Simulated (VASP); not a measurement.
# HfO2: melt and quench, part 5 of 8

Wanted: a disordered model of HfO2 and its electronic states. The start is a cell from a database of measured crystal structures.

VASP 6.6.1; PBEsol; plane waves and PAW (Hf, O).

So far, mean temperature over the second half (K): step 4 (molecular dynamics, ensemble rescale, TEBEG 3000) 3006.

**5. Molecular dynamics, ensemble langevin, TEBEG 3000 (continued)**

Parts of OUTCAR (step 5):

```text
   NELECT =     192.0000    total number of electrons

 E-fermi :   5.2080

 k-point     1 :       0.0000    0.0000    0.0000
  band No.  band energies     occupation
    ...
     92       2.7917      1.99983
     93       2.8738      1.99976
     94       2.9341      1.99970
     95       3.1700      1.99925
     96       3.4761      1.99754
     97       7.0039      0.00192
     98       7.1902      0.00093
     99       7.2699      0.00069
    100       7.4401      0.00036
    101       7.6160      0.00018
    ...

  Total      -88.8733881    -91.5075321    -68.7503989     -4.5082626      5.0814965      2.2094735
  in kB     -335.2807433   -345.2182259   -259.3654336    -17.0077191     19.1702820      8.3353850
  external PRESSURE =    -313.2881343 kB  Pullay stress =       0.0000000 kB

 POSITION                                       TOTAL-FORCE (eV/Angst)
 -----------------------------------------------------------------------------------
      5.13393      0.17547      5.19580        -0.549258      1.416186     -1.010265
      7.72018      2.66256      5.09634         2.481902      1.566102     -0.594338
     10.11342      5.54086      5.13787         0.360185     -1.214019     -0.005769
      2.26776      0.29931      2.45796         1.534148     -1.008603      0.283465
      5.09248      2.63946      2.63952        -1.952981      0.747529     -0.659367
      7.56588      5.30179      2.56666        -0.392675     -0.383207     -1.161757
     12.61922     10.73582      7.83085         0.669319     -0.927578     -0.997212
      7.53908      5.25817      7.52713         0.349233     -1.287235     -0.851469
     10.17327      8.03493      7.76657         0.315327      0.328828      0.705940
      2.39591      2.99549      5.12270         1.775922     -0.350054      0.193597
      5.22266      5.28484      5.07640        -0.658588      0.610894     -0.511989
      7.82432      8.20634      5.14518        -0.655659     -0.568653      0.803301
      3.79043      4.19675      3.57190         0.073785      0.097808     -0.106745
      6.14640      6.56544      3.20692         1.852841     -0.965338     -0.176904
      8.92495      9.40377      3.39662         0.587365      0.252662      1.319166
      6.21469      3.96162      6.57416         0.131504      0.800910      0.588272
      9.04041      6.53156      6.80750         0.999310      1.260817     -0.459352
     11.63412      9.29671      6.67686        -0.097037     -0.599805      1.356607
      3.69860      6.75118      6.74655         1.960376     -0.078942      1.384923
      6.38550      8.97326      6.69668         0.669166      1.275134      1.018035
      8.84310     11.99780      6.69899         0.770530     -0.180444     -0.439273
      6.69321      6.82060      8.63294        -0.196690     -0.492540     -0.628654
      9.15933      9.72771      8.71323         1.309022     -0.898017      0.221324
     11.59391     12.07552      8.73233        -1.201717      1.172600     -0.323249
[...]
-----------------------------------------------------------------------------------
    total drift:                                0.007679     -0.005978     -0.007134

  FREE ENERGIE OF THE ION-ELECTRON SYSTEM (eV)
  ---------------------------------------------------
  free  energy   TOTEN  =      -374.1946746369 eV

  energy  without entropy=     -374.1742329527  energy(sigma->0) =     -374.18445379

[... 5 parts as in an earlier step ...]

[... 3 further parts left out ...]
```

Rows from the run:

| time (fs) | T (K) | potential (meV/atom) |
| --- | --- | --- |
| 1.0 | 2723 | 0.0 |
| 34.0 | 3012 | -77.6 |
| 68.0 | 2429 | 37.7 |
| 101.0 | 2556 | 14.9 |
| 134.0 | 2936 | -60.6 |
| 167.0 | 2444 | -51.3 |
| 201.0 | 2456 | -58.4 |
| 234.0 | 2375 | -38.7 |
| 267.0 | 2382 | -86.1 |
| 300.0 | 1778 | -78.4 |
| 334.0 | 1790 | -130.3 |
| 367.0 | 1474 | -142.8 |
| 400.0 | 1021 | -145.8 |
| 433.0 | 1175 | -195.3 |
| 467.0 | 1308 | -228.9 |
| 500.0 | 1011 | -232.8 |

Mean square displacement at the end: Hf 0.100 Å², O 0.32 Å².

Positions (Å) and forces (eV/Å) at 500.0 fs:

```xyz
36
Lattice="0.000 5.212 5.212 5.212 0.000 5.212 7.818 7.818 0.000" Properties=species:S:1:pos:R:3:forces:R:3 pbc="T T T"
Hf    5.134    0.175    5.196   -0.549    1.416   -1.010
Hf    7.720    2.663    5.096    2.482    1.566   -0.594
Hf   10.113    5.541    5.138    0.360   -1.214   -0.006
Hf    2.268    0.299    2.458    1.534   -1.009    0.283
Hf    5.092    2.639    2.640   -1.953    0.748   -0.659
Hf    7.566    5.302    2.567   -0.393   -0.383   -1.162
Hf   12.619   10.736    7.831    0.669   -0.928   -0.997
Hf    7.539    5.258    7.527    0.349   -1.287   -0.851
Hf   10.173    8.035    7.767    0.315    0.329    0.706
Hf    2.396    2.995    5.123    1.776   -0.350    0.194
Hf    5.223    5.285    5.076   -0.659    0.611   -0.512
Hf    7.824    8.206    5.145   -0.656   -0.569    0.803
O     3.790    4.197    3.572    0.074    0.098   -0.107
O     6.146    6.565    3.207    1.853   -0.965   -0.177
O     8.925    9.404    3.397    0.587    0.253    1.319
O     6.215    3.962    6.574    0.132    0.801    0.588
O     9.040    6.532    6.808    0.999    1.261   -0.459
O    11.634    9.297    6.677   -0.097   -0.600    1.357
O     3.699    6.751    6.747    1.960   -0.079    1.385
O     6.385    8.973    6.697    0.669    1.275    1.018
O     8.843   11.998    6.699    0.771   -0.180   -0.439
O     6.693    6.821    8.633   -0.197   -0.493   -0.629
O     9.159    9.728    8.713    1.309   -0.898    0.221
O    11.594   12.076    8.732   -1.202    1.173   -0.323
O     1.482    1.421    0.819   -3.042   -3.084    0.997
O     3.631    4.061    0.824    0.699    2.184    1.019
O     6.530    6.737    0.647   -2.481   -2.536    1.941
O     3.984    1.672    4.209   -0.308    0.502   -0.002
O     6.653    4.124    4.141   -1.315    0.612   -1.115
O     9.090    6.924    4.119   -0.584    0.696    0.237
O     1.099    4.161    3.908    1.191   -0.060    1.106
O     4.278    7.162    4.374   -1.376   -0.288   -0.585
O     6.648    9.421    4.246   -2.228    1.441   -0.993
O     3.763    4.029    6.247   -1.049    0.304   -1.643
O     6.657    6.460    5.787    0.412    0.101    1.346
O     8.998    9.414    6.353   -0.047   -0.453   -2.261
```

This step gave:

```
electronic cycles                          : 2410
mean temperature over the second half      : 1499 K
mean potential energy over the second half : -10.31 eV/atom
```

Second half of the stage. Pair distribution g(r) against r; read off at these points:

| r (Å) | O-O | O-Hf | Hf-Hf |
| --- | --- | --- | --- |
| 0.04 | 0 | 0 | 0 |
| 0.21 | 0 | 0 | 0 |
| 0.39 | 0 | 0 | 0 |
| 0.56 | 0 | 0 | 0 |
| 0.64 | 0 | 0 | 0 |
| 0.81 | 0 | 0 | 0 |
| 0.99 | 0 | 0 | 0 |
| 1.16 | 0 | 0 | 0 |
| 1.33 | 0 | 0 | 0 |
| 1.50 | 0 | 0 | 0 |
| 1.67 | 0 | 0 | 0 |
| 1.84 | 0 | 0.542 | 0 |
| 1.93 | 0 | 1.92 | 0 |
| 2.10 | 0.039 | 4.34 | 0 |
| 2.27 | 0.34 | 2.95 | 0 |
| 2.44 | 1.39 | 1.48 | 0 |
| 2.61 | 3.08 | 0.97 | 0 |
| 2.79 | 1.82 | 0.458 | 0 |
| 2.96 | 0.866 | 0.127 | 0 |
| 3.04 | 0.541 | 0.092 | 0 |
| 3.21 | 0.915 | 0.046 | 0.182 |
| 3.39 | 1.18 | 0.019 | 1.48 |
| 3.56 | 1.29 | 0.101 | 4.98 |
| 3.64 | 1.29 | 0.213 | 5.36 |
| 3.73 | 1.25 | 0.357 | 4.65 |
| 3.90 | 0.951 | 0.97 | 2.52 |
| 4.07 | 0.903 | 1.85 | 0.774 |
| 4.16 | 0.909 | 2.19 | 0.248 |
| 4.33 | 0.964 | 2.59 | 0.018 |
| 4.50 | 0.985 | 2.03 | 0 |
| 4.67 | 0.77 | 1.26 | 0.031 |
| 4.84 | 0.458 | 0.425 | 0.328 |
| 5.01 | 0.684 | 0.16 | 0.803 |
| 5.19 | 0.85 | 0.331 | 0.929 |
| 5.36 | 0.884 | 0.817 | 1.08 |
| 5.44 | 0.897 | 1.19 | 0.67 |
| 5.61 | 1.10 | 1.58 | 0.157 |
| 5.79 | 1.36 | 1.37 | 0.138 |
| 5.96 | 1.39 | 0.839 | 0.632 |

Beyond half the shortest lattice vector, 3.7 Å, g(r) counts periodic images.

From every step, with the plain mean of all displacements taken off; figures from the saved frames alone differ a little. Mean square displacement against time:

| time (fs) | Hf (Å²) | O (Å²) |
| --- | --- | --- |
| 10 | 0.00608 | 0.0255 |
| 20 | 0.0253 | 0.0852 |
| 30 | 0.0557 | 0.162 |
| 40 | 0.0886 | 0.236 |
| 50 | 0.119 | 0.302 |
| 60 | 0.145 | 0.335 |
| 70 | 0.162 | 0.333 |
| 80 | 0.172 | 0.313 |
| 90 | 0.176 | 0.308 |
| 100 | 0.175 | 0.315 |
| 110 | 0.170 | 0.329 |
| 120 | 0.166 | 0.325 |
| 130 | 0.167 | 0.317 |
| 140 | 0.169 | 0.331 |
| 150 | 0.172 | 0.334 |
| 160 | 0.174 | 0.322 |
| 170 | 0.176 | 0.338 |
| 180 | 0.180 | 0.360 |
| 190 | 0.186 | 0.382 |
| 200 | 0.194 | 0.398 |
| 210 | 0.203 | 0.416 |
| 220 | 0.208 | 0.426 |
| 230 | 0.211 | 0.442 |
| 240 | 0.213 | 0.475 |
| 250 | 0.214 | 0.486 |
| 260 | 0.206 | 0.485 |
| 270 | 0.195 | 0.491 |
| 280 | 0.188 | 0.486 |
| 290 | 0.189 | 0.452 |
| 300 | 0.188 | 0.426 |
| 310 | 0.185 | 0.41 |
| 320 | 0.182 | 0.393 |
| 330 | 0.174 | 0.363 |
| 340 | 0.167 | 0.348 |
| 350 | 0.159 | 0.332 |
| 360 | 0.154 | 0.308 |
| 370 | 0.151 | 0.281 |
| 380 | 0.152 | 0.255 |
| 390 | 0.153 | 0.253 |
| 400 | 0.153 | 0.278 |
| 410 | 0.149 | 0.300 |
| 420 | 0.145 | 0.310 |
| 430 | 0.138 | 0.305 |
| 440 | 0.13 | 0.304 |
| 450 | 0.123 | 0.310 |
| 460 | 0.116 | 0.312 |
| 470 | 0.111 | 0.316 |
| 480 | 0.109 | 0.333 |
| 490 | 0.107 | 0.327 |

Measured cost of this study's runs, whether or not they are used above (VASP, PBEsol, HfO2), all on 4 MPI ranks of AMD EPYC 7R43 (Zen 3), shared host:

| run | atoms | k-mesh | cutoff | wall time |
| --- | --- | --- | --- | --- |
| cell relaxation | 3 | 6×6×6 | 520 eV | 9.2 s |
| cell relaxation | 3 | 7×7×7 | 520 eV | 4.6 s |
| dynamics of 250 steps | 36 | 1×1×1 | 340 eV | 9.6 min |
| dynamics of 500 steps | 36 | 1×1×1 | 340 eV | 24 min |
| dynamics of 120 steps | 36 | 1×1×1 | 340 eV | 4.3 min |
| relaxation of atoms | 36 | 1×1×1 | 400 eV | 11 s |
| SCF and DOS | 36 | 1×1×1 | 400 eV | 14 s |

Unfinished runs aren't counted, among them the first leg of a relaxation that had to be continued: 3.3 min for HfO2.

[end of part 5 of 8]

[Lines on the potential files, build, host, timing and source positions are cut from VASP's logs without a mark.]

[Logs are printed without paths, hosts, clocks, repeated set-up lines and the standing remarks that a program may print on its own settings, such as how far it seeks lower states.]

[Hosts, paths, dates, database ids (printed as entryN), source tags and the programs' standing remarks are cut or masked in the printed files.]

[Runs that stopped without an error message from VASP are left out.]
